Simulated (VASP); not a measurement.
# A VASP study of Al2O3 (Corundum) (LDA): structure first, properties next, part 6 of 10

What structure and properties does LDA give Al2O3 (Corundum), and how near are they to the measured ones? The start is a cell from a database of measured crystal structures.

VASP 6.6.1, plane waves and PAW; the level of theory is named at each step.

So far, least gap on mesh and path (eV): step 5 (bands along the symmetry lines (LDA)) 6.40. The relaxed cell has a = 4.734, c = 12.903 Å (conventional setting).

## 8. Elastic tensor by finite strains (LDA)

Level of this step: LDA; plane waves and PAW (Al, O) (VASP).

IBRION = 6 with ISIF = 3 strains the cell both ways at fixed fractional positions, and adds the ions' share afterwards from the force constants. Stress converges slowly with the basis, so the cutoff is raised.

The input, INCAR:

```
SYSTEM = Al2O3
PREC = Accurate
ENCUT = 560
EDIFF = 1E-07
NELM = 100
ISMEAR = 0
SIGMA = 0.05
LREAL = .FALSE.
ALGO = Normal
GGA = CA
NBANDS = 34
LORBIT = 11
LWAVE = .FALSE.
LCHARG = .FALSE.
KPAR = 8
IBRION = 6
NFREE = 2
POTIM = 0.015
ISIF = 3
NSW = 1
```

The input, POSCAR:

```
Al2O3
1.0
    2.3670620062      1.3666238864      4.3008486415
   -2.3670620062      1.3666238864      4.3008486415
    0.0000000000     -2.7332477729      4.3008486415
Al O
4 6
Direct
    0.3519681835      0.3519681835      0.3519681835
    0.1480318165      0.1480318165      0.1480318165
    0.6480318165      0.6480318165      0.6480318165
    0.8519681835      0.8519681835      0.8519681835
    0.5557658886      0.9442341114      0.2500000000
    0.2500000000      0.5557658886      0.9442341114
    0.9442341114      0.2500000000      0.5557658886
    0.4442341114      0.0557658886      0.7500000000
    0.7500000000      0.4442341114      0.0557658886
    0.0557658886      0.7500000000      0.4442341114
```

The input, KPOINTS:

```
Automatic mesh
0
Gamma
6 6 6
0 0 0
```

PAW data sets: Al and O (LDA family, release 64).

Run with:

```bash
> mpirun -np 8 vasp_std
```

Log:

```text
[... set-up lines as in an earlier step ...]
 entering main loop
       N       E                     dE             d eps       ncg     rms          rms(c)
DAV:   1     0.226739439854E+03    0.22674E+03   -0.26755E+04  2176   0.144E+03
DAV:   2    -0.790776675352E+02   -0.30582E+03   -0.29677E+03  2774   0.299E+02
DAV:   3    -0.914840417109E+02   -0.12406E+02   -0.12365E+02  2804   0.615E+01
DAV:   4    -0.915759445200E+02   -0.91903E-01   -0.91840E-01  2744   0.611E+00
DAV:   5    -0.915768240419E+02   -0.87952E-03   -0.87932E-03  2752   0.596E-01    0.177E+01
DAV:   6    -0.833075945265E+02    0.82692E+01   -0.30113E+01  2652   0.292E+01    0.633E+00
DAV:   7    -0.831994330976E+02    0.10816E+00   -0.86737E-01  2632   0.464E+00    0.320E+00
DAV:   8    -0.831197125973E+02    0.79721E-01   -0.76767E-02  2742   0.209E+00    0.740E-01
DAV:   9    -0.831127594138E+02    0.69532E-02   -0.13411E-02  2776   0.612E-01    0.269E-01
DAV:  10    -0.831128217752E+02   -0.62361E-04   -0.46861E-04  2610   0.136E-01    0.634E-02
DAV:  11    -0.831128031154E+02    0.18660E-04   -0.12984E-04  2688   0.671E-02    0.260E-02
DAV:  12    -0.831128032498E+02   -0.13446E-06   -0.39596E-06  2744   0.135E-02    0.629E-03
DAV:  13    -0.831128029448E+02    0.30504E-06   -0.11807E-06  2656   0.639E-03    0.158E-03
DAV:  14    -0.831128029421E+02    0.27139E-08   -0.44557E-08  1452   0.131E-03
   1 F= -.83112803E+02 E0= -.83112803E+02  d E =-.562301E-19
 Found     5 degrees of freedom:
 Adding 6 more for cell shape distortion
 Finite differences POTIM= 0.01500 DOF=  11
 bond charge predicted
       N       E                     dE             d eps       ncg     rms          rms(c)
DAV:   1    -0.831657075010E+02   -0.52905E-01   -0.31476E+00  5172   0.114E+01    0.205E+00
DAV:   2    -0.830915664387E+02    0.74141E-01   -0.19704E-01  5646   0.261E+00    0.673E-01
DAV:   3    -0.830841204576E+02    0.74460E-02   -0.13108E-02  5596   0.676E-01    0.285E-01
DAV:   4    -0.830820122337E+02    0.21082E-02   -0.37735E-03  5888   0.398E-01    0.711E-02
DAV:   5    -0.830819297671E+02    0.82467E-04   -0.53562E-04  5694   0.133E-01    0.178E-02
DAV:   6    -0.830819297347E+02    0.32360E-07   -0.16730E-05  5592   0.254E-02    0.101E-02
DAV:   7    -0.830819294574E+02    0.27730E-06   -0.11486E-06  5774   0.902E-03    0.320E-03
DAV:   8    -0.830819293564E+02    0.10103E-06   -0.12399E-06  5568   0.617E-03    0.104E-03
DAV:   9    -0.830819293403E+02    0.16091E-07   -0.88353E-08  2810   0.255E-03
   2 F= -.83081929E+02 E0= -.83081929E+02  d E =-.704249E-14
[... from here on, the cycles between the ionic steps are left out ...]
   3 F= -.83081032E+02 E0= -.83081032E+02  d E =-.480203E-16
   4 F= -.83082045E+02 E0= -.83082045E+02  d E =-.225054E-15
   5 F= -.83080899E+02 E0= -.83080899E+02  d E =-.945975E-16
   6 F= -.83082668E+02 E0= -.83082668E+02  d E =-.836521E-16
   7 F= -.83082855E+02 E0= -.83082855E+02  d E =-.234850E-12
   8 F= -.83101444E+02 E0= -.83101444E+02  d E =-.133280E-17
   9 F= -.83101444E+02 E0= -.83101444E+02  d E =-.133675E-17
  10 F= -.83102956E+02 E0= -.83102956E+02  d E =-.246938E-18
  11 F= -.83102914E+02 E0= -.83102914E+02  d E =-.253264E-18
  12 F= -.83102932E+02 E0= -.83102932E+02  d E =-.166406E-18
  13 F= -.83102932E+02 E0= -.83102932E+02  d E =-.166389E-18
  14 F= -.83110497E+02 E0= -.83110497E+02  d E =-.119470E-18
  15 F= -.83110465E+02 E0= -.83110465E+02  d E =-.125421E-18
  16 F= -.83110744E+02 E0= -.83110744E+02  d E =-.309787E-18
  17 F= -.83110526E+02 E0= -.83110526E+02  d E =-.147574E-19
  18 F= -.83110712E+02 E0= -.83110712E+02  d E =-.641996E-15
  19 F= -.83110711E+02 E0= -.83110711E+02  d E =-.214726E-12
  20 F= -.83110656E+02 E0= -.83110656E+02  d E =-.684671E-19
  21 F= -.83110656E+02 E0= -.83110656E+02  d E =-.683612E-19
  22 F= -.83110989E+02 E0= -.83110989E+02  d E =-.771943E-19
 Finite differences progress:
  Degree of freedom:  11/ 11
  Displacement:        1/  2
  Total:              21/ 22
 bond charge predicted
       N       E                     dE             d eps       ncg     rms          rms(c)
DAV:   1    -0.831113047729E+02   -0.31550E-03   -0.30156E+00  7752   0.987E+00    0.264E-01
DAV:   2    -0.831118958807E+02   -0.59111E-03   -0.31536E-02  9746   0.104E+00    0.140E-01
DAV:   3    -0.831109723340E+02    0.92355E-03   -0.20682E-03  9712   0.321E-01    0.341E-02
DAV:   4    -0.831109922985E+02   -0.19965E-04   -0.42514E-04  9550   0.113E-01    0.184E-02
DAV:   5    -0.831109896711E+02    0.26274E-05   -0.72995E-06  9576   0.178E-02    0.776E-03
DAV:   6    -0.831109892437E+02    0.42747E-06   -0.11979E-06  9508   0.809E-03    0.129E-03
DAV:   7    -0.831109892415E+02    0.22242E-08   -0.17585E-07  6896   0.286E-03
  23 F= -.83110989E+02 E0= -.83110989E+02  d E =-.772564E-19
 Finite differences progress:
  Degree of freedom:  11/ 11
  Displacement:        2/  2
  Total:              22/ 22
```

Run time: 4.9 min. Hardware: 8 MPI ranks of Intel Xeon 6975P-C (Granite Rapids), shared host; peak memory 4.7 GiB; 39 min of CPU time.

OUTCAR, selected parts (step 8):

```text
   ENCUT  =  560.0 eV  41.16 Ry    6.42 a.u.   9.83  9.83  9.83*2*pi/ulx,y,z

   NELECT =      48.0000    total number of electrons

 E-fermi :   6.3286

 k-point     1 :       0.0000    0.0000    0.0000
  band No.  band energies     occupation
    ...
     20       5.5053      2.00000
     21       5.5160      2.00000
     22       5.9872      2.00000
     23       5.9911      2.00000
     24       6.0325      2.00000
     25      12.4349      0.00000
     26      15.0982      0.00000
     27      16.7896      0.00000
     28      17.5359      0.00000
     29      17.5560      0.00000
    ...

  Total       -0.0277772     -0.0289625     -0.0465533      0.0472035     -0.0012110     -0.0281300
  in kB       -0.5331319     -0.5558827     -0.8935045      0.9059835     -0.0232436     -0.5399044
  external PRESSURE =      -0.6608397 kB  Pullay stress =       0.0000000 kB

 POSITION                                       TOTAL-FORCE (eV/Angst)
 -----------------------------------------------------------------------------------
      0.00000     -0.00000      4.54129         0.001124      0.001513     -0.009976
      0.00000     -0.00000      1.90999        -0.003684      0.001609     -0.025067
      0.00000     -0.00000      8.36126        -0.018983      0.030316     -0.038838
      0.00000     -0.00000     10.99256         0.020115      0.032289     -0.027169
     -0.91953      1.36662      7.51149         0.000407     -0.091261      0.241833
     -0.72377     -1.47965      7.52649        -0.003781      0.001863      0.007522
      1.64330      0.11302      7.52649         0.004739      0.003566      0.007440
      0.91953     -1.36662      5.37606         0.000652      0.054752     -0.068583
      0.72377      1.47965      5.37606         0.023951     -0.016312     -0.043627
     -1.64330     -0.11302      5.37606        -0.024540     -0.018334     -0.043534
 -----------------------------------------------------------------------------------
    total drift:                               -0.000021      0.000057      0.000348

  FREE ENERGIE OF THE ION-ELECTRON SYSTEM (eV)
  ---------------------------------------------------
  free  energy   TOTEN  =       -83.1109892415 eV

  energy  without entropy=      -83.1109892415  energy(sigma->0) =      -83.11098924

  SYMMETRIZED ELASTIC MODULI (kBar)
 Direction    XX          YY          ZZ          XY          YZ          ZX
 --------------------------------------------------------------------------------
 XX        5343.3641   1464.7546   1124.3008      0.0000     68.7048     -0.0000
 YY        1464.7546   5343.3641   1124.3008      0.0000    -68.7048     -0.0000
 ZZ        1124.3008   1124.3008   5126.5686     -0.0000     -0.0000      0.0000
 XY           0.0000      0.0000     -0.0000   1939.3048     -0.0000     68.7048
 YZ          68.7048    -68.7048     -0.0000     -0.0000   1684.2125      0.0000
 ZX           0.0000      0.0000      0.0000     68.7048      0.0000   1684.2125
 --------------------------------------------------------------------------------

   1 f  =   22.628791 THz   142.180886 2PiTHz  754.815216 cm-1    93.585117 meV
             X         Y         Z           dx          dy          dz
      0.000000 -0.000000  4.541286     0.094342   -0.080561   -0.000000
      0.000000 -0.000000  1.909987    -0.094332   -0.080573   -0.000000
      0.000000 -0.000000  8.361260    -0.094342    0.080561    0.000000
      0.000000 -0.000000 10.992559     0.094332    0.080573    0.000000
     -0.919528  1.366624  7.526485    -0.000011   -0.407417    0.337965
     -0.723767 -1.479647  7.526485    -0.254587    0.033585   -0.168965
      1.643295  0.113023  7.526485     0.254619    0.033553   -0.169001
      0.919528 -1.366624  5.376061     0.000011    0.407417   -0.337965
      0.723767  1.479647  5.376061     0.254587   -0.033585    0.168965
     -1.643295 -0.113023  5.376061    -0.254619   -0.033553    0.169001

[...]
-0.919528  1.366624  7.526485     0.000575    0.465671   -0.064911
     -0.723767 -1.479647  7.526485     0.323925   -0.097017    0.032341
      1.643295  0.113023  7.526485    -0.325052   -0.095702    0.032569
      0.919528 -1.366624  5.376061     0.000575    0.465671   -0.064911
      0.723767  1.479647  5.376061     0.323925   -0.097017    0.032341
     -1.643295 -0.113023  5.376061    -0.325052   -0.095702    0.032569

   7 f  =   19.038967 THz   119.625357 2PiTHz  635.071578 cm-1    78.738805 meV
             X         Y         Z           dx          dy          dz
      0.000000 -0.000000  4.541286     0.104918    0.113262    0.000000
      0.000000 -0.000000  1.909987     0.105376   -0.112836   -0.000000
      0.000000 -0.000000  8.361260     0.104918    0.113262    0.000000
      0.000000 -0.000000 10.992559     0.105376   -0.112836   -0.000000
     -0.919528  1.366624  7.526485     0.283703   -0.000943    0.000131
     -0.723767 -1.479647  7.526485    -0.278985   -0.324294   -0.056280
      1.643295  0.113023  7.526485    -0.277670    0.324684    0.056148
      0.919528 -1.366624  5.376061     0.283703   -0.000943    0.000131
      0.723767  1.479647  5.376061    -0.278985   -0.324294   -0.056280
     -1.643295 -0.113023  5.376061    -0.277670    0.324684    0.056148

   8 f  =   18.070579 THz   113.540795 2PiTHz  602.769627 cm-1    74.733875 meV
             X         Y         Z           dx          dy          dz
      0.000000 -0.000000  4.541286    -0.000000   -0.000000    0.465472
      0.000000 -0.000000  1.909987    -0.000000    0.000000   -0.465472
      0.000000 -0.000000  8.361260    -0.000000   -0.000000    0.465472
      0.000000 -0.000000 10.992559    -0.000000    0.000000   -0.465472
     -0.919528  1.366624  7.526485     0.149077    0.000000   -0.000000
     -0.723767 -1.479647  7.526485    -0.074539    0.129104    0.000000
      1.643295  0.113023  7.526485    -0.074539   -0.129104   -0.000000
      0.919528 -1.366624  5.376061     0.149077    0.000000   -0.000000
      0.723767  1.479647  5.376061    -0.074539    0.129104    0.000000
     -1.643295 -0.113023  5.376061    -0.074539   -0.129104   -0.000000

   9 f  =   17.740291 THz   111.465539 2PiTHz  591.752428 cm-1    73.367917 meV
             X         Y         Z           dx          dy          dz
      0.000000 -0.000000  4.541286     0.000000   -0.000000    0.188425
      0.000000 -0.000000  1.909987    -0.000000   -0.000000    0.188425
      0.000000 -0.000000  8.361260     0.000000   -0.000000    0.188425
      0.000000 -0.000000 10.992559    -0.000000   -0.000000    0.188425
     -0.919528  1.366624  7.526485    -0.000000    0.341139   -0.163161
     -0.723767 -1.479647  7.526485    -0.295435   -0.170569   -0.163161
      1.643295  0.113023  7.526485     0.295435   -0.170569   -0.163161
      0.919528 -1.366624  5.376061    -0.000000    0.341139   -0.163161
      0.723767  1.479647  5.376061    -0.295435   -0.170569   -0.163161
     -1.643295 -0.113023  5.376061     0.295435   -0.170569   -0.163161
    [... 271 further lines ...]
      0.723767  1.479647  5.376061     0.000056    0.000032    0.280002
     -1.643295 -0.113023  5.376061    -0.000056    0.000032    0.280002

 ELASTIC MODULI CONTR FROM IONIC RELAXATION (kBar)
 Direction    XX          YY          ZZ          XY          YZ          ZX
 --------------------------------------------------------------------------------
 XX        -405.7860    174.4139    152.2357      0.0000    114.4722     -0.0000
 YY         174.4139   -405.7860    152.2357     -0.0000   -114.4722      0.0000
 ZZ         152.2357    152.2357   -231.3205     -0.0000      0.0000      0.0000
 XY           0.0000     -0.0000     -0.0000   -290.1000     -0.0000    114.4722
 YZ         114.4722   -114.4722      0.0000     -0.0000   -150.1902      0.0000
 ZX          -0.0000      0.0000      0.0000    114.4722      0.0000   -150.1902
 --------------------------------------------------------------------------------

 TOTAL ELASTIC MODULI (kBar)
 Direction    XX          YY          ZZ          XY          YZ          ZX
 --------------------------------------------------------------------------------
 XX        4937.5781   1639.1685   1276.5366      0.0000    183.1770     -0.0000
 YY        1639.1685   4937.5781   1276.5366     -0.0000   -183.1770      0.0000
 ZZ        1276.5366   1276.5366   4895.2481     -0.0000     -0.0000      0.0000
 XY           0.0000     -0.0000     -0.0000   1649.2048     -0.0000    183.1770
 YZ         183.1770   -183.1770     -0.0000     -0.0000   1534.0223      0.0000
 ZX          -0.0000      0.0000      0.0000    183.1770      0.0000   1534.0223
 --------------------------------------------------------------------------------

[... 8 parts as in an earlier step ...]

[... 9 further parts left out ...]
```

The last energy, forces, stress and levels in OUTCAR belong to the last displaced cell, not to the cell of POSCAR.

This step gave:

| Item | Value |
| --- | --- |
| pressure of the cell | -0.07506 GPa |
| largest force of the cell | 0.006314 eV/Å |
| mechanically stable | yes |
| bulk modulus (Voigt) | 257.3 GPa |
| shear modulus (Voigt) | 164.9 GPa |
| bulk modulus (Hill) | 257.1 GPa |
| shear modulus (Hill) | 163.5 GPa |
| Young's modulus | 404.7 GPa |
| Poisson's ratio | 0.2377 |

Elastic constants with relaxed ions, Voigt order xx yy zz yz xz xy (GPa):

```
493.8 163.9 127.7  18.3   0.0   0.0
163.9 493.8 127.7 -18.3   0.0   0.0
127.7 127.7 489.5   0.0   0.0   0.0
 18.3 -18.3   0.0 153.4   0.0   0.0
  0.0   0.0   0.0   0.0 153.4  18.3
  0.0   0.0   0.0   0.0  18.3 164.9
```

Elastic constants with clamped ions, Voigt order xx yy zz yz xz xy (GPa):

```
534.3 146.5 112.4   6.9   0.0   0.0
146.5 534.3 112.4  -6.9   0.0   0.0
112.4 112.4 512.7   0.0   0.0   0.0
  6.9  -6.9   0.0 168.4   0.0   0.0
  0.0   0.0   0.0   0.0 168.4   6.9
  0.0   0.0   0.0   0.0   6.9 193.9
```

B/G is 1.57, which by Pugh's rule of thumb (1.75) points to a brittle solid. With the density of 4.06 g/cm³ the Hill moduli give sound speeds of 10.82 km/s (longitudinal) and 6.35 km/s (transverse), and from their mean a Debye temperature of 1033 K.

(Part 6 of 10 ends here.)

[Lines on the potential files, build, host, timing and source positions are cut from VASP's logs without a mark.]

[Logs are printed without paths, hosts, clocks, repeated set-up lines and the standing remarks that a program may print on its own settings, such as how far it seeks lower states.]

[Hosts, paths, dates, database ids (printed as entryN), source tags and the programs' standing remarks are cut or masked in the printed files.]

[A measured line is paired with the nearest computed mode of its activity, which favours agreement.]
